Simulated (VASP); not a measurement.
# Al3BSb2 (R-3m) in VASP: relaxation of cell and atoms with PBE

Aim: the relaxation of cell and atoms of Al3BSb2 with PBE.

All numbers are computed with VASP 6.6.1; they aren't measurements. Logs are shortened: lines on timing, memory, paths and dates and some standing lists are left out, and cuts for length are marked.

## Step 1: The cell of the first run

It takes space group R-3m (No. 166, trigonal). Conventional cell: a = 5.891 Å, b = 5.891 Å, c = 12.302 Å, α = 90.00°, β = 90.00°, γ = 120.00°. Al (site symmetry 3m) has 1 B at 1.62 Å and 1 Sb at 2.03 Å within 2.2 Å. Within 3.5 Å of Al (site symmetry -3m) lie 2 Sb at 2.50 Å and 6 Al at 3.43 Å. Within 2.2 Å of B (site symmetry -3m) lie 2 Al at 1.62 Å. Within 2.7 Å of Sb (site symmetry 3m) lie 2 Al at 2.03 to 2.50 Å.

The cell was generated, and may not be a known phase.

## Step 2: Relaxation of cell and atoms, PBE

Input file INCAR:

```
SYSTEM = Al3BSb2
PREC = Accurate
ENCUT = 500
EDIFF = 1E-7
ISMEAR = 0
SIGMA = 0.2
LREAL = .False.
LASPH = .True.
NELM = 120
ALGO = Normal
ISIF = 3
LWAVE = .False.
LCHARG = .False.
GGA = PE
IBRION = 2
NSW = 36
EDIFFG = -0.08
GGA_COMPAT = .False.
NELMIN = 4
```

Input file KPOINTS:

```
regular mesh
0
Gamma
  4 4 4
  0 0 0
```

Input file POSCAR:

```
Al3BSb2
1.0
    2.9455068700      1.7005891800      4.1006512300
   -2.9455068700      1.7005891800      4.1006512300
    0.0000000000     -3.4011783700      4.1006512300
Al B Sb
3 1 2
Direct
    0.8680313500      0.8680313500      0.8680313500
    0.1319686500      0.1319686500      0.1319686500
    0.5000000000      0.5000000000      0.5000000000
    0.0000000000      0.0000000000      0.0000000000
    0.7032731800      0.7032731800      0.7032731800
    0.2967268200      0.2967268200      0.2967268200
```

Potentials or basis: VASP PAW PBE potentials, release 64 (Al, B, Sb).

Run with:

```console
> cat potpaw_PBE.64/Al/POTCAR potpaw_PBE.64/B/POTCAR potpaw_PBE.64/Sb/POTCAR > POTCAR
> mpirun -np 1 vasp_std > vasp.out
```

OUTCAR:

```text
SYSTEM = Al3BSb2
   PREC = Accurate
   ENCUT = 500
   EDIFF = 1E-7
   ISMEAR = 0
   LREAL = .False.
   LASPH = .True.
   NELM = 120
   ISIF = 3
   GGA = PE
   IBRION = 2
   NSW = 36
   EDIFFG = -0.08
   NELMIN = 4

 ion  position               nearest neighbor table
   1  0.868  0.868  0.868-   4 1.62   5 2.03   2 3.25
   2  0.132  0.132  0.132-   4 1.62   6 2.03   1 3.25
   3  0.500  0.500  0.500-   5 2.50   6 2.50
   4  0.000  0.000  0.000-   1 1.62   2 1.62
   5  0.703  0.703  0.703-   1 2.03   3 2.50   6 3.52   6 3.52   6 3.52
   6  0.297  0.297  0.297-   2 2.03   3 2.50   5 3.52   5 3.52   5 3.52

  LATTYP: Found a trigonal (rhomboedric) cell.
 ALAT       =     5.3276030999
 COS(alpha) =     0.3886550209

  Lattice vectors:

 A1 = (   2.9455068700,   1.7005891800,   4.1006512300)
 A2 = (  -2.9455068700,   1.7005891800,   4.1006512300)
 A3 = (   0.0000000000,  -3.4011783700,   4.1006512300)

Analysis of symmetry for initial positions (statically):
=====================================================================
 Subroutine PRICEL returns:
 Original cell was already a primitive cell.

 Routine SETGRP: Setting up the symmetry group for a
 trigonal (rhombohedral) supercell.

 Subroutine GETGRP returns: Found 12 space group operations
 (whereof 12 operations were pure point group operations)
 out of a pool of 12 trial point group operations.

The static configuration has the point symmetry D_3d.

Analysis of symmetry for dynamics (positions and initial velocities):
=====================================================================
 Subroutine PRICEL returns:
 Original cell was already a primitive cell.

 Routine SETGRP: Setting up the symmetry group for a
 trigonal (rhombohedral) supercell.

 Subroutine GETGRP returns: Found 12 space group operations
 (whereof 12 operations were pure point group operations)
 out of a pool of 12 trial point group operations.

The dynamic configuration has the point symmetry D_3d.

 Subroutine INISYM returns: Found 12 space group operations
 (whereof 12 operations are pure point group operations),
 and found     1 'primitive' translations

----------------------------------------------------------------------------------------

                                     Primitive cell

  volume of cell :     123.2434

[... 82 lines left out ...]
   ENCUT  =  500.0 eV  36.75 Ry    6.06 a.u.   9.71  9.71  9.71*2*pi/ulx,y,z
   NELM   =    120;   NELMIN=  4; NELMDL= -5     # of ELM steps
   EDIFF  = 0.1E-06   stopping-criterion for ELM
   LREAL  =      F    real-space projection
   EDIFFG = -.8E-01   stopping-criterion for IOM
   NSW    =     36    number of steps for IOM
   IBRION =      2    ionic relax: 0-MD 1-quasi-New 2-CG
   NFREE  =      1    steps in history (QN), initial steepest desc. (CG)
   ISIF   =      3    stress and relaxation
   ISYM   =      2    0-nonsym 1-usesym 2-fastsym
   POTIM  = 0.5000    time-step for ionic-motion
   TEBEG  =    0.0;   TEEND  =   0.0 temperature during run
   PSTRESS=    0.0 pullay stress
   NELECT =      22.0000    total number of electrons
   NUPDOWN=      -1.0000    fix difference up-down
   EMIN   =  10.00;   EMAX   =-10.00  energy-range for DOS
   EFERMI =   0.00;   METHOD = LEGACY
   ISMEAR =     0;   SIGMA  =   0.20  broadening in eV -4-tet -1-fermi 0-gaus
   EFERMI_NEDOS =   21; number of points for ismear=-14 and -15
   IALGO  =     38    algorithm
   IMIX   =      4    mixing-type and parameters
     AMIX     =   0.40;   BMIX     =  1.00
     AMIX_MAG =   1.60;   BMIX_MAG =  1.00
  volume/ion in A,a.u.               =      20.54       138.61
  Fermi-wavevector in a.u.,A,eV,Ry     =   0.921781  1.741914 11.560608  0.849681
  Thomas-Fermi vector in A             =   2.047236
   LORBIT       =      0    0 simple, 1 ext, 2 COOP (PROOUT), +10 PAW based schemes
   GGA     = PE    functional components
   LHFCALC =     F    Hartree Fock is set to
   AEXX    =    0.0000 exact exchange contribution
   IVDW    =     0    specifies the selected vdW correction
   LEPSILON=     F    determine dielectric tensor
   LRPA    =     F    only Hartree local field effects (RPA)
 conjugate gradient relaxation of ions
 non-spin polarized calculation
 Gauss-broadening in eV      SIGMA  =   0.20
  energy-cutoff  :      500.00
  volume of cell :      123.24
 maximum number of plane-waves:      3156
 NGX is ok and might be reduce to    40

--------------------------------------- Ionic step        1  -------------------------------------------

 number of electron      21.9999999 magnetization

 Free energy of the ion-electron system (eV)
  ---------------------------------------------------
  ext. energy  EPLUGINS =         0.00000000
  ---------------------------------------------------
  free energy    TOTEN  =       -11.99281111 eV

  energy without entropy =      -11.91171131  energy(sigma->0) =      -11.95226121

------------------------ aborting loop because EDIFF is reached ----------------------------------------

  FORCE on cell =-STRESS in cart. coord.  units (eV):
  Direction    XX          YY          ZZ          XY          YZ          ZX
  --------------------------------------------------------------------------------------
  -------------------------------------------------------------------------------------
  Total       -3.7925423     -3.7925423     90.0296612     -0.0000000     -0.0000001     -0.0000000
  in kB      -49.3034689    -49.3034688   1170.3955510     -0.0000000     -0.0000010     -0.0000000
  external PRESSURE =     357.2628711 kB  Pullay stress =       0.0000000 kB
[... 574 lines left out ...]
      2      -1.7583      2.00000
      3       0.1247      2.00000
      4       1.1534      2.00000
      5       3.4781      2.00000
      6       3.4781      2.00000
      7       3.9938      2.00000
      8       3.9938      2.00000
      9       5.1773      2.00000
     10       5.2438      2.00000
     11       7.3875      0.00749
     12       7.3875      0.00749
     13       7.5926      0.00004
     14       8.0897      0.00000
     15       8.8026      0.00000

[... ionic steps 4 to 15 ...]

--------------------------------------- Ionic step       16  -------------------------------------------

 number of electron      22.0000000 magnetization

------------------------ aborting loop because EDIFF is reached ----------------------------------------
[... 75 lines left out ...]
--------------------------------------- Ionic step       18  -------------------------------------------

 number of electron      21.9999998 magnetization

 Free energy of the ion-electron system (eV)
  ---------------------------------------------------
  ext. energy  EPLUGINS =         0.00000000
  ---------------------------------------------------
  free energy    TOTEN  =       -23.43347389 eV

  energy without entropy =      -23.37211650  energy(sigma->0) =      -23.40279520

 E-fermi :   7.7785     XC(G=0): -10.2300

 val. band max:        7.7683751227   @ k =  -0.2500   0.2500   0.2500
 cond. band min:       7.7978285920   @ k =   0.5000   0.5000   0.5000
 fundamental gap:      0.0294534693
 Fermi energy:         7.7784928076
[... 265 lines left out ...]
  FREE ENERGIE OF THE ION-ELECTRON SYSTEM (eV)
  ---------------------------------------------------
  free  energy   TOTEN  =       -23.4334738940 eV

  energy  without entropy=      -23.3721165019  energy(sigma->0) =      -23.40279520

 reached required accuracy - stopping structural energy minimisation
```

OSZICAR:

```text
N       E                     dE             d eps       ncg     rms          rms(c)
DAV:   1     0.815524162204E+02    0.81552E+02   -0.79746E+03   390   0.116E+03
DAV:   2    -0.117919481000E+02   -0.93344E+02   -0.91365E+02   495   0.166E+02
DAV:   3    -0.183075955583E+02   -0.65156E+01   -0.63534E+01   488   0.476E+01
[... 207 lines left out ...]
DAV:   3    -0.234335167882E+02    0.12743E-03   -0.23024E-03   482   0.251E-01    0.492E-02
DAV:   4    -0.234334810954E+02    0.35693E-04   -0.43432E-04   481   0.113E-01    0.323E-02
DAV:   5    -0.234334740181E+02    0.70773E-05   -0.45135E-05   418   0.437E-02    0.846E-03
DAV:   6    -0.234334739200E+02    0.98058E-07   -0.81962E-06   488   0.155E-02    0.481E-03
DAV:   7    -0.234334738940E+02    0.26041E-07   -0.52212E-07   425   0.473E-03
  18 F= -.23433474E+02 E0= -.23402795E+02  d E =-.202614E-01
```

Wall time 6.2 min (1 thread of Intel Xeon 8481C, shared host); peak memory 0.27 GiB.

What came out:

| Item | Value |
| --- | --- |
| Free energy | -23.4335 eV |
| Relaxed volume | 18.99 Å³/atom |
| Relaxed cell | a = 6.125 Å, b = 6.125 Å, c = 6.125 Å, α = 47.40°, β = 47.40°, γ = 47.40° |
| Space group after relaxing (to 0.1 Å) | R-3m (No. 166) |
| Energy gained by relaxing | 1906.8 meV/atom |
| Ionic steps | 18 |
| Pressure after relaxing | 0.2 GPa |
| Largest force after relaxing | 0.047 eV/Å |

Forces in eV/Å, atoms in the order of the input:
```
Al   0.000  0.000  0.010
Al   0.000  0.000 -0.010
Al   0.000  0.000  0.000
B    0.000  0.000  0.000
Sb   0.000  0.000  0.047
Sb   0.000  0.000 -0.047
```

Stress tensor (GPa, compression positive):
```
-0.02  0.00  0.00
 0.00 -0.02  0.00
 0.00  0.00  0.58
```

Step by step:
```csv
step,energy change (eV),largest force (eV/Å),pressure (GPa),volume (Å³)
1,0.0000,9.8019,35.73,123.24
2,-6.5963,0.5370,-10.31,199.70
3,-7.0834,0.6208,-10.68,192.24
4,-7.5423,0.6549,-10.90,185.39
5,-9.3138,0.3826,-7.22,155.16
6,-9.1829,1.7891,-1.43,143.54
7,-9.3648,0.7039,-6.15,152.15
8,-9.3796,1.0003,-5.10,149.59
9,-10.1728,0.4556,-4.42,135.88
10,-10.5348,1.1424,16.79,98.01
11,-10.9513,0.0564,-2.74,121.75
12,-11.2957,0.4133,3.39,109.61
13,-11.2561,0.7164,2.72,110.91
14,-11.3704,0.5285,2.75,110.23
15,-11.4181,0.3091,-1.21,115.73
16,-11.4204,0.3447,-0.55,114.71
17,-11.4342,0.1993,-0.26,114.36
18,-11.4407,0.0468,0.18,113.91
```

Final structure:
```
Al B Sb
1.0
     2.46186    1.42136    5.42562
    -2.46186    1.42136    5.42562
     0.00000   -2.84271    5.42562
Al B Sb
3 1 2
Direct
  0.86348 0.86348 0.86348
  0.13652 0.13652 0.13652
  0.50000 0.50000 0.50000
  0.00000 0.00000 0.00000
  0.68338 0.68338 0.68338
  0.31662 0.31662 0.31662
```

Caveat: the highest band isn't always empty, so the run may have too few bands; spin-orbit coupling is left out, which moves the levels of the heavy elements; the relaxation stopped at a loose force limit of 0.08 eV/Å, so its end isn't a converged minimum.

Checking the settings:

There is a warning in the output of the VASP run above:

```
Your highest band is occupied at some k-points! Unless you are
performing a calculation for an insulator or semiconductor, without
unoccupied bands, you have included TOO FEW BANDS!! Please increase
the parameter NBANDS in file INCAR to ensure that the highest band
is unoccupied at all k-points. It is always recommended to include
a few unoccupied bands to accelerate the convergence of
molecular-dynamics runs (even for insulators or semiconductors),
since the presence of unoccupied bands improves wavefunction
prediction and helps to suppress 'band-crossings'.
```

With 15 bands the highest one wasn't always empty. A run without an empty band can't tell whether further states should be occupied, and if they should, its results are off.

The run was repeated with this line in the INCAR, all else as before:

```
NBANDS = 21
```

The warning no longer appears.

|  | first run | second run |
| --- | --- | --- |
| energy per atom, σ → 0 (eV) | -3.9005 | -3.9005 |
| relaxed volume per atom (Å³) | 18.99 | 18.99 |
| relaxed length of the first cell vector (Å) | 6.125 | 6.125 |

Here the values hardly move, which could only be known by checking.

Both runs used VASP 6.6.1, the later one in a build with local bug fixes. The second took 230 s on one core of an Intel Xeon 6975P-C, on a shared host.
